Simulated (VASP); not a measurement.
Set up this calculation in VASP 6.6.1, as the native input.

```
Task                   : single point
Functional             : PBE
Potentials or basis    : VASP PAW PBE potentials, release 64 (Pt, B)
Cutoff                 : 520 eV
k mesh                 : 3 × 3 × 3
Occupations            : fermi-dirac, width 1 eV
Spin                   : no spin polarisation
Dipole correction      : no
Further INCAR settings : LREAL = Auto; ALGO = Normal; EDIFF = 1e-06; NBANDS = 96
```

The structure of BPt16 (a cell with a defect) lies in POSCAR:

```
BPt16
1.0
   -4.0729267900      4.0729267900      4.0729267900
    4.0729267900     -4.0729267900      4.0729267900
    4.0729267900      4.0729267900     -4.0729267900
Pt B
16 1
Direct
   -0.0012855620      0.0029995629      0.0027513384
   -0.0030264477      0.2599871185      0.7521902941
    0.0300053270      0.4849221707      0.4846421509
   -0.0030593479      0.7524178946      0.2596792318
    0.2429213809     -0.0011630457      0.7527908450
    0.2510230487      0.2415489035      0.5004269915
    0.2510809923      0.5007207606      0.2413319833
    0.2428442864      0.7530294941     -0.0015089886
    0.4878035139      0.0038010750      0.4994537356
    0.5040074634      0.2593901277      0.2591299953
    0.4878501634      0.4997931721      0.0036276125
    0.5067254106      0.7546897252      0.7544347489
    0.7431210174      0.0044183215      0.2434305970
    0.7431653344      0.2436805401      0.0041682556
    0.7325488902      0.4884259164      0.7807569750
    0.7326873656      0.7811029179      0.4882871956
    0.8867755759      0.6360240764      0.6358171000
```

One way to write it, as run:

INCAR

```
SYSTEM = BPt16
PREC = Accurate
ENCUT = 520
EDIFF = 1E-6
ISMEAR = -1
SIGMA = 1.0
LREAL = Auto
LASPH = .True.
NELM = 100
ALGO = Normal
ISIF = 2
LWAVE = .False.
LCHARG = .False.
GGA = PE
NBANDS = 96
```

KPOINTS

```
Automatic mesh
0
Gamma
  3 3 3
  0 0 0
```

Potentials or basis: VASP PAW PBE potentials, release 64 (Pt, B).

Command:

```console
$ cat potpaw_PBE.64/Pt/POTCAR potpaw_PBE.64/B/POTCAR > POTCAR
$ mpirun -np 1 vasp_std > vasp.out
```

It gave:

| Property | Result |
| --- | --- |
| Pressure | 7.2 GPa |
| Largest force | 0.967 eV/Å |

Caveat: the k points lie up to 0.36 Å⁻¹ apart.

Wall time 20 min on 1 thread of Intel(R) Xeon(R) Platinum 8259CL CPU @ 2.50GHz (Skylake/Cascade Lake) (shared host), peak memory 0.52 GiB.

A closer look at the VASP input:

The output of the VASP run above holds a warning:

```
Your highest band is occupied at some k-points! Unless you are
performing a calculation for an insulator or semiconductor, without
unoccupied bands, you have included TOO FEW BANDS!! Please increase
the parameter NBANDS in file INCAR to ensure that the highest band
is unoccupied at all k-points. It is always recommended to include
a few unoccupied bands to accelerate the convergence of
molecular-dynamics runs (even for insulators or semiconductors),
since the presence of unoccupied bands improves wavefunction
prediction and helps to suppress 'band-crossings'.
```

With 96 bands the highest one wasn't always empty. A run without an empty band can't tell whether further states should be occupied, and if they should, its results are off.

So the calculation was run again with this line in the INCAR, and nothing else changed:

```
NBANDS = 135
```

The warning no longer appears.

|  | first run | second run |
| --- | --- | --- |
| energy per atom, σ → 0 (eV) | -6.2792 | -6.2623 |
| pressure (GPa) | 7.17 | 7.54 |
| largest force on an atom (eV/Å) | 0.967 | 0.956 |

With the change the energy per atom rises by 0.0169 eV and the pressure rises by 0.37 GPa. As far as this setting goes, the second run's values are the better ones. The other settings and the input cell are as before, and weren't tested.

Both runs used VASP 6.6.1, the later one in a build with local bug fixes that don't change this comparison. The second took 15 min on one core of an Intel Xeon 6975P-C, on a shared host.
